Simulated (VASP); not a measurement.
# Fe in VASP: single point with PBE

Aim: the single point of Fe with PBE.

Everything below comes from runs of VASP 6.6.1. Logs are shortened: lines on timing, memory, paths and dates and some standing lists are left out, and cuts for length are marked.

**1. The cell of the first run**

The cell holds a wire or tube with vacuum around it, 8 atoms: a = 13.000 Å, b = 13.500 Å, c = 2.702 Å, α = 90.00°, β = 90.00°, γ = 90.00°.

**2. Single point, PBE, collinear spin, ferromagnetic start**

INCAR

```
SYSTEM = Fe
PREC     = Accurate       ! precision mode
ENCUT    = 520            ! plane-wave cutoff, eV
EDIFF    = 1E-6           ! SCF threshold, eV
ISMEAR   = 0              ! smearing method
SIGMA    = 0.05           ! smearing width, eV
LREAL    = .FALSE.        ! projectors in reciprocal space
LASPH    = .TRUE.         ! aspherical terms in the spheres
NELM     = 150            ! most SCF steps
ALGO     = Normal         ! electronic algorithm
ISIF     = 2              ! what is computed and relaxed
LWAVE    = .FALSE.        ! write WAVECAR
LCHARG   = .FALSE.        ! write CHGCAR
ISPIN    = 2              ! spin polarisation
MAGMOM   = 2.44 2.44 2.44 2.44 2.44 2.44 2.44 2.44 ! initial moments
LORBIT   = 11             ! projections on sites
LMAXMIX  = 4              ! l up to which the mixer works
GGA      = PE             ! functional
NBANDS   = 46             ! bands
```

KPOINTS

```
regular mesh
0
G
  1 1 8
  0 0 0
```

POSCAR

```
Fe
1.0
   13.0000000000      0.0000000000      0.0000000000
    0.0000000000     13.5000000000      0.0000000000
    0.0000000000      0.0000000000      2.7016928733
Fe
8
Direct
    0.5000000000      0.5738722127      0.0000000000
    0.5000000000      0.2891562742      0.0000000000
    0.3448345483      0.5760942296      0.5000000000
    0.6551654517      0.5760942296      0.5000000000
    0.3448345483      0.4239057704      0.0000000000
    0.6551654517      0.4239057704      0.0000000000
    0.5000000000      0.7108437258      0.5000000000
    0.5000000000      0.4261277873      0.5000000000
```

Potentials or basis: VASP PAW PBE potentials, release 64 (Fe).

Command:

```bash
cat potpaw_PBE.64/Fe/POTCAR > POTCAR
mpirun -np 1 vasp_std > vasp.out
```

OUTCAR:

```text
SYSTEM = Fe
   PREC = Accurate
   ENCUT = 520
   EDIFF = 1E-6
   ISMEAR = 0
   LREAL = .FALSE.
   LASPH = .TRUE.
   NELM = 150
   ISIF = 2
   ISPIN = 2
   LORBIT = 11
   GGA = PE

 ion  position               nearest neighbor table
   1  0.500  0.574  0.000-   7 2.29   7 2.29   8 2.41   8 2.41   3 2.43   4 2.43   3 2.43   4 2.43
                             5 2.86   6 2.86
   2  0.500  0.289  0.000-   8 2.29   8 2.29   5 2.72   6 2.72
   3  0.345  0.576  0.500-   1 2.43   1 2.43   5 2.46   5 2.46   7 2.72   8 2.86
   4  0.655  0.576  0.500-   1 2.43   1 2.43   6 2.46   6 2.46   7 2.72   8 2.86
   5  0.345  0.424  0.000-   8 2.43   8 2.43   3 2.46   3 2.46   2 2.72   1 2.86
   6  0.655  0.424  0.000-   8 2.43   8 2.43   4 2.46   4 2.46   2 2.72   1 2.86
   7  0.500  0.711  0.500-   1 2.29   1 2.29   4 2.72   3 2.72
   8  0.500  0.426  0.500-   2 2.29   2 2.29   1 2.41   1 2.41   5 2.43   6 2.43   5 2.43   6 2.43
                             3 2.86   4 2.86

  LATTYP: Found a simple orthorhombic cell.
 ALAT       =     2.7016928733
 B/A-ratio  =     4.8117978651
 C/A-ratio  =     4.9968670138

  Lattice vectors:

 A1 = (   0.0000000000,   0.0000000000,   2.7016928733)
 A2 = (  13.0000000000,   0.0000000000,   0.0000000000)
 A3 = (   0.0000000000,  13.5000000000,   0.0000000000)

Analysis of symmetry for initial positions (statically):
=====================================================================
 Subroutine PRICEL returns:
 Original cell was already a primitive cell.

 Routine SETGRP: Setting up the symmetry group for a
 simple orthorhombic supercell.

 Subroutine GETGRP returns: Found  8 space group operations
 (whereof  4 operations were pure point group operations)
 out of a pool of  8 trial point group operations.

The static configuration has the point symmetry C_2v.
 The point group associated with its full space group is D_2h.

Analysis of symmetry for dynamics (positions and initial velocities):
=====================================================================
 Subroutine PRICEL returns:
 Original cell was already a primitive cell.

 Routine SETGRP: Setting up the symmetry group for a
 simple orthorhombic supercell.

 Subroutine GETGRP returns: Found  8 space group operations
 (whereof  4 operations were pure point group operations)
 out of a pool of  8 trial point group operations.

The dynamic configuration has the point symmetry C_2v.
 The point group associated with its full space group is D_2h.

Analysis of structural, dynamic, and magnetic symmetry:
=====================================================================
 Subroutine PRICEL returns:
 Original cell was already a primitive cell.

 Routine SETGRP: Setting up the symmetry group for a
 simple orthorhombic supercell.

 Subroutine GETGRP returns: Found  8 space group operations
 (whereof  4 operations were pure point group operations)
 out of a pool of  8 trial point group operations.

The overall configuration has the point symmetry C_2v.
 The point group associated with its full space group is D_2h.

 Subroutine INISYM returns: Found  8 space group operations
 (whereof  4 operations are pure point group operations),
 and found     1 'primitive' translations

----------------------------------------------------------------------------------------

                                     Primitive cell

  volume of cell :     474.1471

  direct lattice vectors                    reciprocal lattice vectors
    13.000000000  0.000000000  0.000000000     0.076923077  0.000000000  0.000000000
     0.000000000 13.500000000  0.000000000     0.000000000  0.074074074  0.000000000
     0.000000000  0.000000000  2.701692873     0.000000000  0.000000000  0.370138297

  length of vectors
    13.000000000 13.500000000  2.701692873     0.076923077  0.074074074  0.370138297

  position of ions in fractional coordinates (direct lattice)
     0.500000000  0.573872213  0.000000000
     0.500000000  0.289156274  0.000000000
     0.344834548  0.576094230  0.500000000
     0.655165452  0.576094230  0.500000000
     0.344834548  0.423905770  0.000000000
     0.655165452  0.423905770  0.000000000
     0.500000000  0.710843726  0.500000000
     0.500000000  0.426127787  0.500000000

[... 48 lines left out ...]
   dimension x,y,z NGXF=   196 NGYF=  200 NGZF=   40
   ions per type =               8
   NGX,Y,Z   is equivalent  to a cutoff of  12.53, 12.31, 12.31 a.u.
   NGXF,Y,Z  is equivalent  to a cutoff of  25.06, 24.63, 24.61 a.u.
 SYSTEM =  Fe
   PREC   = accura    normal or accurate (medium, high low for compatibility)
   ISTART =      0    job   : 0-new  1-cont  2-samecut
   ICHARG =      2    charge: 1-file 2-atom 10-const
   ISPIN  =      2    spin polarized calculation?
   LNONCOLLINEAR =      F non collinear calculations
   LSORBIT =      F    spin-orbit coupling
   LASPH  =      T    aspherical Exc in radial PAW
   ENCUT  =  520.0 eV  38.22 Ry    6.18 a.u.  24.17 25.10  5.02*2*pi/ulx,y,z
   NELM   =    150;   NELMIN=  2; NELMDL= -5     # of ELM steps
   EDIFF  = 0.1E-05   stopping-criterion for ELM
   LREAL  =      F    real-space projection
   EDIFFG = 0.1E-04   stopping-criterion for IOM
   NSW    =      0    number of steps for IOM
   IBRION =     -1    ionic relax: 0-MD 1-quasi-New 2-CG
   NFREE  =      0    steps in history (QN), initial steepest desc. (CG)
   ISIF   =      2    stress and relaxation
   ISYM   =      2    0-nonsym 1-usesym 2-fastsym
   POTIM  = 0.5000    time-step for ionic-motion
   TEBEG  =    0.0;   TEEND  =   0.0 temperature during run
   PSTRESS=    0.0 pullay stress
   NELECT =      64.0000    total number of electrons
   NUPDOWN=      -1.0000    fix difference up-down
   EMIN   =  10.00;   EMAX   =-10.00  energy-range for DOS
   EFERMI =   0.00;   METHOD = LEGACY
   ISMEAR =     0;   SIGMA  =   0.05  broadening in eV -4-tet -1-fermi 0-gaus
   EFERMI_NEDOS =   21; number of points for ismear=-14 and -15
   IALGO  =     38    algorithm
   IMIX   =      4    mixing-type and parameters
     AMIX     =   0.40;   BMIX     =  1.00
     AMIX_MAG =   1.60;   BMIX_MAG =  1.00
  volume/ion in A,a.u.               =      59.27       399.96
  Fermi-wavevector in a.u.,A,eV,Ry     =   0.839777  1.586948  9.595166  0.705225
  Thomas-Fermi vector in A             =   1.954051
   LORBIT       =     11    0 simple, 1 ext, 2 COOP (PROOUT), +10 PAW based schemes
   GGA     = PE    functional components
   LHFCALC =     F    Hartree Fock is set to
   AEXX    =    0.0000 exact exchange contribution
   IVDW    =     0    specifies the selected vdW correction
   LEPSILON=     F    determine dielectric tensor
   LRPA    =     F    only Hartree local field effects (RPA)
 spin polarized calculation
 Gauss-broadening in eV      SIGMA  =   0.05
  energy-cutoff  :      520.00
  volume of cell :      474.15
 maximum number of plane-waves:     12808
 NGX is ok and might be reduce to    98
   NGX = 49   NGY = 51   NGZ = 11

 number of electron      64.0000000 magnetization      23.2500594

 Free energy of the ion-electron system (eV)
  ---------------------------------------------------
  ext. energy  EPLUGINS =         0.00000000
  ---------------------------------------------------
  free energy    TOTEN  =       -56.41756741 eV

  energy without entropy =      -56.40818270  energy(sigma->0) =      -56.41287505

 E-fermi :  -1.8430     XC(G=0):  -4.0607

 val. band max:       -1.8687844105   @ k =   0.0000   0.0000   0.5000
 cond. band min:      -1.8327182764   @ k =   0.0000   0.0000   0.2500
 fundamental gap:      0.0360661341
 Fermi energy:        -1.8429768343

 spin component 1

 k-point     1 :       0.0000    0.0000    0.0000
  band No.  band energies     occupation
      1      -9.1126      1.00000
      2      -7.3945      1.00000
      3      -7.1326      1.00000
      4      -6.6598      1.00000
      5      -6.6321      1.00000
      6      -6.3459      1.00000
[... 224 lines left out ...]
     43      -0.4238      0.00000
     44      -0.4238      0.00000
 Fermi energy:        -1.8429768343

 spin component 2

 k-point     1 :       0.0000    0.0000    0.0000
  band No.  band energies     occupation
      1      -8.7926      1.00000
      2      -6.7766      1.00000
      3      -6.5171      1.00000
      4      -5.2196      1.00000
      5      -4.8347      1.00000
      6      -4.8170      1.00000
[... 224 lines left out ...]
     43       0.9566      0.00000
     44       0.9566      0.00000
 [bands above 44 left out]

------------------------ aborting loop because EDIFF is reached ----------------------------------------

  FORCE on cell =-STRESS in cart. coord.  units (eV):
  Direction    XX          YY          ZZ          XY          YZ          ZX
  --------------------------------------------------------------------------------------
  -------------------------------------------------------------------------------------
  Total       -0.1579346     -0.2943263     -0.0354338      0.0000000      0.0000000      0.0000000
  in kB       -0.5336723     -0.9945497     -0.1197333      0.0000000      0.0000000      0.0000000
  external PRESSURE =      -0.5493185 kB  Pullay stress =       0.0000000 kB

 VOLUME and BASIS-vectors are now :
 -----------------------------------------------------------------------------
  energy-cutoff  :      520.00
  volume of cell :      474.15
      direct lattice vectors                 reciprocal lattice vectors
    13.000000000  0.000000000  0.000000000     0.076923077  0.000000000  0.000000000
     0.000000000 13.500000000  0.000000000     0.000000000  0.074074074  0.000000000
     0.000000000  0.000000000  2.701692873     0.000000000  0.000000000  0.370138297

 POSITION                                       TOTAL-FORCE (eV/Angst)
 -----------------------------------------------------------------------------------
      6.50000      7.74727      0.00000         0.000000      0.013331     -0.000000
      6.50000      3.90361      0.00000         0.000000      0.030405     -0.000000
      4.48285      7.77727      1.35085         0.016310     -0.024133     -0.000000
      8.51715      7.77727      1.35085        -0.016310     -0.024133     -0.000000
      4.48285      5.72273      0.00000         0.016310      0.024133     -0.000000
      8.51715      5.72273      0.00000        -0.016310      0.024133      0.000000
      6.50000      9.59639      1.35085         0.000000     -0.030405     -0.000000
      6.50000      5.75273      1.35085         0.000000     -0.013331     -0.000000
 -----------------------------------------------------------------------------------
    total drift:                                0.000000      0.000000     -0.000000

  FREE ENERGIE OF THE ION-ELECTRON SYSTEM (eV)
  ---------------------------------------------------
  free  energy   TOTEN  =       -56.4175674078 eV

  energy  without entropy=      -56.4081826971  energy(sigma->0) =      -56.41287505

 total charge

# of ion       s       p       d       tot
------------------------------------------
    1        0.525   0.578   6.344   7.447
    2        0.475   0.265   6.194   6.934
    3        0.465   0.339   6.157   6.962
    4        0.465   0.339   6.157   6.962
    5        0.465   0.339   6.157   6.962
    6        0.465   0.339   6.157   6.962
    7        0.475   0.265   6.194   6.934
    8        0.525   0.578   6.344   7.447
--------------------------------------------------
tot          3.861   3.044  49.704  56.609

 magnetization (x)

# of ion       s       p       d       tot
------------------------------------------
    1       -0.014  -0.061   2.303   2.228
    2        0.025   0.019   2.886   2.930
    3        0.012   0.003   2.935   2.949
    4        0.012   0.003   2.935   2.949
    5        0.012   0.003   2.935   2.949
    6        0.012   0.003   2.935   2.949
    7        0.025   0.019   2.886   2.930
    8       -0.014  -0.061   2.303   2.228
--------------------------------------------------
tot          0.070  -0.073  22.116  22.114
```

Run time: 8.4 min. Hardware: 1 thread of Intel Xeon Platinum 8559C (Emerald Rapids), shared host; peak memory 0.69 GiB.

Results:

```yaml
Free_energy: -56.4176 eV
Largest_force: 0.030 eV/Å
Net_moment: 23.25 μB per cell
Site_moments: Fe +2.23, +2.93, +2.95 (equal values listed once) μB
Valence_electrons_inside_the_program's_atomic_spheres: Fe 7.45, 6.93, 6.96 (equal values listed once)
```

Forces on the atoms (eV/Å):
```
Fe   0.000  0.013  0.000
Fe   0.000  0.030  0.000
Fe   0.016 -0.024  0.000
Fe  -0.016 -0.024  0.000
Fe   0.016  0.024  0.000
Fe  -0.016  0.024  0.000
Fe   0.000 -0.030  0.000
Fe   0.000 -0.013  0.000
```

Levels at points of the mesh, in eV from the Fermi level:
Spin up:
| k point | band 41 | band 42 | band 43 | band 44 | band 45 | band 46 |
| --- | --- | --- | --- | --- | --- | --- |
| (0.00, 0.00, 0.00) | -0.83 | -0.68 | -0.60 | -0.44 | -0.37 | 0.13 |
| (0.00, 0.00, 0.50) | 0.76 | 0.76 | 1.42 | 1.42 | 1.55 | 1.55 |
Spin down:
```
           k point  band 17  band 18  band 19  band 20  band 21  band 22  band 23  band 24
(0.00, 0.00, 0.00)    -0.38    -0.34    -0.15     0.05     0.18     0.23     0.26     0.28
(0.00, 0.00, 0.50)    -0.69    -0.69    -0.03    -0.03     0.32     0.32     0.42     0.42
```

Caveat: the highest band isn't always empty, so the run may have too few bands.

Checking the settings:

The output of the VASP run above holds a warning:

```
Your highest band is occupied at some k-points! Unless you are
performing a calculation for an insulator or semiconductor, without
unoccupied bands, you have included TOO FEW BANDS!! Please increase
the parameter NBANDS in file INCAR to ensure that the highest band
is unoccupied at all k-points. It is always recommended to include
a few unoccupied bands to accelerate the convergence of
molecular-dynamics runs (even for insulators or semiconductors),
since the presence of unoccupied bands improves wavefunction
prediction and helps to suppress 'band-crossings'.
```

With 46 bands the highest one wasn't always empty. A run without an empty band can't tell whether further states should be occupied, and if they should, its results are off.

The run was repeated with this line in the INCAR, all else as before:

```
NBANDS = 65
```

The warning no longer appears.

|  | first run | second run |
| --- | --- | --- |
| energy per atom, σ → 0 (eV) | -7.0516 | -7.0516 |
| size of the cell's net moment (μB) | 23.25 | 23.25 |
| largest force on an atom (eV/Å) | 0.030 | 0.030 |

Here the values hardly move, which could only be known by checking.

Both runs used VASP 6.6.1, the later one in a build with local bug fixes. The second took 8.6 min on one core of an Intel Xeon 6975P-C, on a shared host.
